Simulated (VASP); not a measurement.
# ZrAl3B3N (P3m1) in VASP: single point with PBE

Aim: the single point of ZrAl3B3N with PBE.

Program: VASP 6.6.1. These are calculated values, not measurements. Logs are shortened: lines on timing, memory, paths and dates and some standing lists are left out, and cuts for length are marked.

## Step 1: Starting point

It takes space group P3m1 (No. 156, trigonal). The conventional cell has a = 3.017 Å, b = 3.017 Å, c = 11.416 Å, α = 90.00°, β = 90.00°, γ = 120.00°. Around Zr (site symmetry 3m) lie 9 B at 2.49 to 2.57 Å. Al (site symmetry 3m) is surrounded by 3 N at 2.11 Å and 6 B at 2.35 to 2.43 Å. Around Al (site symmetry 3m) lie 3 N at 2.12 Å. Al (site symmetry 3m) has 3 B at 2.21 Å as nearest neighbours. B (site symmetry 3m) has 3 B at 1.75 Å as nearest neighbours. B (site symmetry 3m) is surrounded by 3 B at 1.75 Å. B (site symmetry 3m) has 3 Al at 2.21 Å and 3 Zr at 2.54 Å as nearest neighbours. Around N (site symmetry 3m) lie 6 Al at 2.11 to 2.12 Å.

The cell was built by a generator and needn't be a form met in nature.

## Step 2: Single point, PBE

The input, INCAR:

```
SYSTEM = ZrAl3B3N
PREC = Normal ; ENCUT = 520
EDIFF = 1E-5 ; ISMEAR = 0
SIGMA = 0.15 ; LREAL = Auto
LASPH = .True. ; NELM = 80
ALGO = Fast ; ISIF = 2
LWAVE = .False. ; LCHARG = .False.
GGA = PE ; NBANDS = 28
```

The input, KPOINTS:

```
Automatic mesh
0
Gamma
  9 9 2
  0 0 0
```

The input, POSCAR:

```
ZrAl3B3N
1.0
    3.0172470000      0.0000000000      0.0000000000
   -1.5086230000      2.6130120000      0.0000000000
    0.0000000000      0.0000000000     11.4161900000
Zr Al B N
1 3 3 1
Direct
    0.6666670000      0.3333330000      0.0105530000
    0.6666670000      0.3333330000      0.3139950000
    0.0000000000      0.0000000000      0.5253830000
    0.3333330000      0.6666670000      0.7302860000
    0.0000000000      0.0000000000      0.1757430000
    0.3333330000      0.6666670000      0.1658530000
    0.0000000000      0.0000000000      0.8491690000
    0.3333330000      0.6666670000      0.4190330000
```

Potentials or basis: VASP PAW PBE potentials, release 64 (Zr_sv, Al, B, N).

On the command line:

```console
> cat potpaw_PBE.64/Zr_sv/POTCAR potpaw_PBE.64/Al/POTCAR potpaw_PBE.64/B/POTCAR potpaw_PBE.64/N/POTCAR > POTCAR
> mpirun -np 1 vasp_std > vasp.out
```

OUTCAR:

```text
SYSTEM = ZrAl3B3N
   PREC = Normal
   ENCUT = 520
   EDIFF = 1E-5
   ISMEAR = 0
   LREAL = Auto
   LASPH = .True.
   NELM = 80
   ISIF = 2
   GGA = PE

 ion  position               nearest neighbor table
   1  0.667  0.333  0.011-   6 2.49   6 2.49   6 2.49   7 2.54   7 2.54   7 2.54   5 2.57   5 2.57
                             5 2.57   2 3.46
   2  0.667  0.333  0.314-   8 2.11   8 2.11   8 2.11   5 2.35   5 2.35   5 2.35   6 2.43   6 2.43
                             6 2.43   3 2.98   3 2.98   3 2.98   1 3.46
   3  0.000  0.000  0.525-   8 2.12   8 2.12   8 2.12   4 2.92   4 2.92   4 2.92   2 2.98   2 2.98
                             2 2.98
   4  0.333  0.667  0.730-   7 2.21   7 2.21   7 2.21   3 2.92   3 2.92   3 2.92
   5  0.000  0.000  0.176-   6 1.75   6 1.75   6 1.75   2 2.35   2 2.35   2 2.35   1 2.57   1 2.57
                             1 2.57
   6  0.333  0.667  0.166-   5 1.75   5 1.75   5 1.75   2 2.43   2 2.43   2 2.43   1 2.49   1 2.49
                             1 2.49
   7  0.000  0.000  0.849-   4 2.21   4 2.21   4 2.21   1 2.54   1 2.54   1 2.54
   8  0.333  0.667  0.419-   2 2.11   2 2.11   2 2.11   3 2.12   3 2.12   3 2.12

  LATTYP: Found a hexagonal cell.
 ALAT       =     3.0172470000
 C/A-ratio  =     3.7836444945

  Lattice vectors:

 A1 = (   3.0172470000,   0.0000000000,   0.0000000000)
 A2 = (  -1.5086230000,   2.6130120000,   0.0000000000)
 A3 = (   0.0000000000,   0.0000000000,  11.4161900000)

Analysis of symmetry for initial positions (statically):
=====================================================================
 Subroutine PRICEL returns:
 Original cell was already a primitive cell.

 Routine SETGRP: Setting up the symmetry group for a
 hexagonal supercell.

 Subroutine GETGRP returns: Found  6 space group operations
 (whereof  6 operations were pure point group operations)
 out of a pool of 24 trial point group operations.

The static configuration has the point symmetry C_3v.

Analysis of symmetry for dynamics (positions and initial velocities):
=====================================================================
 Subroutine PRICEL returns:
 Original cell was already a primitive cell.

 Routine SETGRP: Setting up the symmetry group for a
 hexagonal supercell.

 Subroutine GETGRP returns: Found  6 space group operations
 (whereof  6 operations were pure point group operations)
 out of a pool of 24 trial point group operations.

The dynamic configuration has the point symmetry C_3v.

 Subroutine INISYM returns: Found  6 space group operations
 (whereof  6 operations are pure point group operations),
 and found     1 'primitive' translations

----------------------------------------------------------------------------------------

                                     Primitive cell

  volume of cell :      90.0064

  direct lattice vectors                    reciprocal lattice vectors
     3.017247000  0.000000000  0.000000000     0.331427954  0.191349995  0.000000000
    -1.508623000  2.613012000  0.000000000     0.000000000  0.382700118  0.000000000
     0.000000000  0.000000000 11.416190000     0.000000000  0.000000000  0.087594898

  length of vectors
     3.017247000  3.017246272 11.416190000     0.382700025  0.382700118  0.087594898

  position of ions in fractional coordinates (direct lattice)
     0.666667000  0.333333000  0.010553000
     0.666667000  0.333333000  0.313995000
     0.000000000  0.000000000  0.525383000
     0.333333000  0.666667000  0.730286000
     0.000000000  0.000000000  0.175743000
     0.333333000  0.666667000  0.165853000
     0.000000000  0.000000000  0.849169000
     0.333333000  0.666667000  0.419033000

  ion indices of the primitive-cell ions
   primitive index   ion index
                 1           1
                 2           2
                 3           3
                 4           4
                 5           5
                 6           6
                 7           7
                 8           8

----------------------------------------------------------------------------------------

 KPOINTS: Automatic mesh

Automatic generation of k-mesh.
 Grid dimensions read from file:
 generate k-points for:    9    9    2

 Generating k-lattice:

  Cartesian coordinates                     Fractional coordinates (reciprocal lattice)
     0.036825328  0.021261111  0.000000000     0.111111111 -0.000000000  0.000000000
     0.000000000  0.042522235  0.000000000     0.000000000  0.111111111  0.000000000
     0.000000000  0.000000000  0.043797449     0.000000000  0.000000000  0.500000000

  Length of vectors
     0.042522225  0.042522235  0.043797449

  Shift w.r.t. Gamma in fractional coordinates (k-lattice)
     0.000000000  0.000000000  0.000000000

 Subroutine IBZKPT returns following result:
 ===========================================

 Found     24 irreducible k-points:

 Following reciprocal coordinates:
            Coordinates               Weight
  0.000000  0.000000  0.000000      1.000000
  0.111111 -0.000000  0.000000      6.000000
  0.222222 -0.000000  0.000000      6.000000
  0.333333 -0.000000  0.000000      6.000000
  0.444444 -0.000000  0.000000      6.000000
  0.111111  0.111111  0.000000      6.000000
[... 16 lines left out ...]
  0.333333  0.222222  0.500000     12.000000
  0.333333  0.333333  0.500000      2.000000
   k-points           NKPTS =     24   k-points in BZ     NKDIM =     24   number of bands    NBANDS=     28
   number of dos      NEDOS =    301   number of ions     NIONS =      8
   total plane-waves  NPLWV =  20736
   dimension x,y,z NGX =    18 NGY =   18 NGZ =   64
   dimension x,y,z NGXF=    36 NGYF=   36 NGZF=  128
   ions per type =               1   3   3   1
   NGX,Y,Z   is equivalent  to a cutoff of   9.92,  9.92,  9.32 a.u.
   NGXF,Y,Z  is equivalent  to a cutoff of  19.84, 19.84, 18.64 a.u.
 SYSTEM =  ZrAl3B3N
   PREC   = normal    normal or accurate (medium, high low for compatibility)
   ISTART =      0    job   : 0-new  1-cont  2-samecut
   ICHARG =      2    charge: 1-file 2-atom 10-const
   ISPIN  =      1    spin polarized calculation?
   LNONCOLLINEAR =      F non collinear calculations
   LSORBIT =      F    spin-orbit coupling
   LASPH  =      T    aspherical Exc in radial PAW
   ENCUT  =  520.0 eV  38.22 Ry    6.18 a.u.   5.61  5.61 21.23*2*pi/ulx,y,z
   NELM   =     80;   NELMIN=  2; NELMDL= -5     # of ELM steps
   EDIFF  = 0.1E-04   stopping-criterion for ELM
   LREAL  =      T    real-space projection
   EDIFFG = 0.1E-03   stopping-criterion for IOM
   NSW    =      0    number of steps for IOM
   IBRION =     -1    ionic relax: 0-MD 1-quasi-New 2-CG
   NFREE  =      0    steps in history (QN), initial steepest desc. (CG)
   ISIF   =      2    stress and relaxation
   ISYM   =      2    0-nonsym 1-usesym 2-fastsym
   POTIM  = 0.5000    time-step for ionic-motion
   TEBEG  =    0.0;   TEEND  =   0.0 temperature during run
   PSTRESS=    0.0 pullay stress
   NELECT =      35.0000    total number of electrons
   NUPDOWN=      -1.0000    fix difference up-down
   EMIN   =  10.00;   EMAX   =-10.00  energy-range for DOS
   EFERMI =   0.00;   METHOD = LEGACY
   ISMEAR =     0;   SIGMA  =   0.15  broadening in eV -4-tet -1-fermi 0-gaus
   EFERMI_NEDOS =   21; number of points for ismear=-14 and -15
   IALGO  =     68    algorithm
   IMIX   =      4    mixing-type and parameters
     AMIX     =   0.40;   BMIX     =  1.00
     AMIX_MAG =   1.60;   BMIX_MAG =  1.00
  volume/ion in A,a.u.               =      11.25        75.92
  Fermi-wavevector in a.u.,A,eV,Ry     =   1.194922  2.258076 19.426936  1.427839
  Thomas-Fermi vector in A             =   2.330901
   LORBIT       =      0    0 simple, 1 ext, 2 COOP (PROOUT), +10 PAW based schemes
   GGA     = PE    functional components
   LHFCALC =     F    Hartree Fock is set to
   AEXX    =    0.0000 exact exchange contribution
   IVDW    =     0    specifies the selected vdW correction
   LEPSILON=     F    determine dielectric tensor
   LRPA    =     F    only Hartree local field effects (RPA)
 non-spin polarized calculation
 RMM-DIIS sequential band-by-band and
 Gauss-broadening in eV      SIGMA  =   0.15
  energy-cutoff  :      520.00
  volume of cell :       90.01
 maximum number of plane-waves:      2455
   NGX = 11   NGY = 11   NGZ = 43

 number of electron      34.9999996 magnetization

 Free energy of the ion-electron system (eV)
  ---------------------------------------------------
  ext. energy  EPLUGINS =         0.00000000
  ---------------------------------------------------
  free energy    TOTEN  =       -50.11415261 eV

  energy without entropy =      -50.08592837  energy(sigma->0) =      -50.10004049

 E-fermi :   9.0166     XC(G=0): -11.3887

 val. band max:        8.9513856135   @ k =   0.3333   0.1111   0.5000
 cond. band min:       9.0520959853   @ k =   0.2222  -0.0000   0.0000
 fundamental gap:      0.1007103718
 Fermi energy:         9.0165563586

 k-point     1 :       0.0000    0.0000    0.0000
  band No.  band energies     occupation
      1     -39.2224      2.00000
      2     -17.5424      2.00000
      3     -16.6200      2.00000
      4     -16.6200      2.00000
      5      -8.4468      2.00000
      6      -4.2721      2.00000
[... 20 lines left out ...]
     27      15.7640      0.00000
     28      16.5934      0.00000

 k-point     2 :       0.1111   -0.0000    0.0000
  band No.  band energies     occupation
      1     -39.1997      2.00000
      2     -17.5097      2.00000
      3     -16.7888      2.00000
      4     -16.6564      2.00000
      5      -8.2751      2.00000
      6      -4.0642      2.00000
[... 20 lines left out ...]
     27      16.1191      0.00000
     28      17.0228      0.00000

 k-point     3 :       0.2222   -0.0000    0.0000
  band No.  band energies     occupation
      1     -39.1416      2.00000
      2     -17.4269      2.00000
      3     -17.1981      2.00000
      4     -16.7472      2.00000
      5      -7.7915      2.00000
      6      -3.4560      2.00000
[... 20 lines left out ...]
     27      15.5399      0.00000
     28      16.2420      0.00000

 k-point     4 :       0.3333   -0.0000    0.0000
  band No.  band energies     occupation
      1     -39.0744      2.00000
      2     -17.6427      2.00000
      3     -17.3258      2.00000
      4     -16.8483      2.00000
      5      -7.1173      2.00000
      6      -2.4862      2.00000
[... 20 lines left out ...]
     27      15.3547      0.00000
     28      15.5833      0.00000

 k-point     5 :       0.4444   -0.0000    0.0000
  band No.  band energies     occupation
      1     -39.0301      2.00000
      2     -17.9173      2.00000
      3     -17.2617      2.00000
      4     -16.9131      2.00000
      5      -6.5547      2.00000
      6      -1.2409      2.00000
[... 20 lines left out ...]
     27      15.2498      0.00000
     28      15.8337      0.00000

 k-point     6 :       0.1111    0.1111    0.0000
  band No.  band energies     occupation
      1     -39.1592      2.00000
      2     -17.4517      2.00000
      3     -17.0619      2.00000
      4     -16.7361      2.00000
      5      -7.9468      2.00000
      6      -3.6561      2.00000
[... 463 lines left out ...]
      5      -6.4041      2.00000
      6      -0.5964      2.00000
[... 20 lines left out ...]
     27      15.3212      0.00000
     28      15.9837      0.00000

 k-point    22 :       0.2222    0.2222    0.5000
  band No.  band energies     occupation
      1     -39.0447      2.00000
      2     -17.6598      2.00000
      3     -17.2829      2.00000
      4     -17.0844      2.00000
      5      -6.7838      2.00000
      6      -1.9182      2.00000
[... 20 lines left out ...]
     27      15.6686      0.00000
     28      16.5024      0.00000

 k-point    23 :       0.3333    0.2222    0.5000
  band No.  band energies     occupation
      1     -39.0106      2.00000
      2     -17.7557      2.00000
      3     -17.2617      2.00000
      4     -17.2330      2.00000
      5      -6.3303      2.00000
      6      -0.6854      2.00000
[... 20 lines left out ...]
     27      15.2083      0.00000
     28      15.8560      0.00000

 k-point    24 :       0.3333    0.3333    0.5000
  band No.  band energies     occupation
      1     -38.9988      2.00000
      2     -17.5656      2.00000
      3     -17.5541      2.00000
      4     -17.2163      2.00000
      5      -6.1701      2.00000
      6       0.4007      2.00000
[... 20 lines left out ...]
     27      14.5457      0.00000
     28      16.6636      0.00000

------------------------ aborting loop because EDIFF is reached ----------------------------------------

  FORCE on cell =-STRESS in cart. coord.  units (eV):
  Direction    XX          YY          ZZ          XY          YZ          ZX
  --------------------------------------------------------------------------------------
  -------------------------------------------------------------------------------------
  Total        0.4076007      0.4076005     -0.9006639      0.0000001      0.0000000     -0.0000000
  in kB        7.2555779      7.2555748    -16.0324491      0.0000014      0.0000000     -0.0000000
  external PRESSURE =      -0.5070988 kB  Pullay stress =       0.0000000 kB

 VOLUME and BASIS-vectors are now :
 -----------------------------------------------------------------------------
  energy-cutoff  :      520.00
  volume of cell :       90.01
      direct lattice vectors                 reciprocal lattice vectors
     3.017247000  0.000000000  0.000000000     0.331427954  0.191349995  0.000000000
    -1.508623000  2.613012000  0.000000000     0.000000000  0.382700118  0.000000000
     0.000000000  0.000000000 11.416190000     0.000000000  0.000000000  0.087594898

 POSITION                                       TOTAL-FORCE (eV/Angst)
 -----------------------------------------------------------------------------------
      1.50863      0.87100      0.12048        -0.000000     -0.000000     -0.301167
      1.50863      0.87100      3.58463        -0.000000     -0.000000     -0.087185
      0.00000      0.00000      5.99787        -0.000000     -0.000000     -0.001444
     -0.00000      1.74201      8.33708        -0.000000      0.000000      0.176630
      0.00000      0.00000      2.00632        -0.000000      0.000000      0.033101
     -0.00000      1.74201      1.89341        -0.000000     -0.000000      0.035118
      0.00000      0.00000      9.69427        -0.000000     -0.000000      0.086105
     -0.00000      1.74201      4.78376         0.000000     -0.000000      0.058843
 -----------------------------------------------------------------------------------
    total drift:                               -0.001305      0.000754      0.022475

  FREE ENERGIE OF THE ION-ELECTRON SYSTEM (eV)
  ---------------------------------------------------
  free  energy   TOTEN  =       -50.1141526128 eV

  energy  without entropy=      -50.0859283716  energy(sigma->0) =      -50.10004049
```

Run time: 46 s. Hardware: 1 thread of Intel Xeon Platinum 8375C at 2.90GHz (Ice Lake), shared host; peak memory 0.17 GiB.

What came out:

* Free energy: -50.1142 eV
* Pressure: -0.1 GPa
* Largest force: 0.301 eV/Å
* Band gap on the k mesh: none (metal or under the smearing width)

Forces in eV/Å, atoms in the order of the input:
```
Zr   0.000  0.000 -0.301
Al   0.000  0.000 -0.087
Al   0.000  0.000 -0.001
Al   0.000  0.000  0.177
B    0.000  0.000  0.033
B    0.000  0.000  0.035
B    0.000  0.000  0.086
N    0.000  0.000  0.059
```

Stress tensor (GPa, compression positive):
```
 0.73  0.00  0.00
 0.00  0.73  0.00
 0.00  0.00 -1.60
```

Levels at points of the mesh, in eV from the Fermi level:
```csv
k point,band 13,band 14,band 15,band 16,band 17,band 18,band 19,band 20,band 21,band 22
"(0.00, 0.00, 0.00)",-2.78,-1.05,-1.05,-0.30,1.74,1.74,1.86,2.77,2.77,4.40
"(0.00, 0.00, 0.50)",-1.79,-1.13,-1.05,-1.05,1.74,1.74,2.06,2.77,2.77,4.40
```

The «fundamental gap» in VASP's log is the distance between the sampled levels on either side of the Fermi energy, which even a metal has on a finite mesh.

Refining the calculation:

The output of the VASP run above holds a warning:

```
You have a (more or less) 'small supercell' and for smaller cells
it is recommended to use the reciprocal-space projection scheme!
The real-space optimization is not efficient for small cells and it
is also less accurate ...
Therefore, set LREAL=.FALSE. in the INCAR file.
```

LREAL = Auto evaluates the projectors on a real-space grid. That approximation is meant to save time in large cells, and LREAL = .FALSE. avoids its error.

So the calculation was run again with this line in the INCAR, all else as before:

```
LREAL = .FALSE.
```

The warning no longer appears.

|  | first run | second run |
| --- | --- | --- |
| energy per atom, σ → 0 (eV) | -6.2625 | -6.2627 |
| pressure (GPa) | -0.05 | -0.14 |
| largest force on an atom (eV/Å) | 0.301 | 0.294 |

Here the changes are small in absolute terms, which could only be known by checking.

Both runs used VASP 6.6.1, the later one in a build with local bug fixes. The second took 32 s on one core of an Intel Xeon 6975P-C, on a shared host.
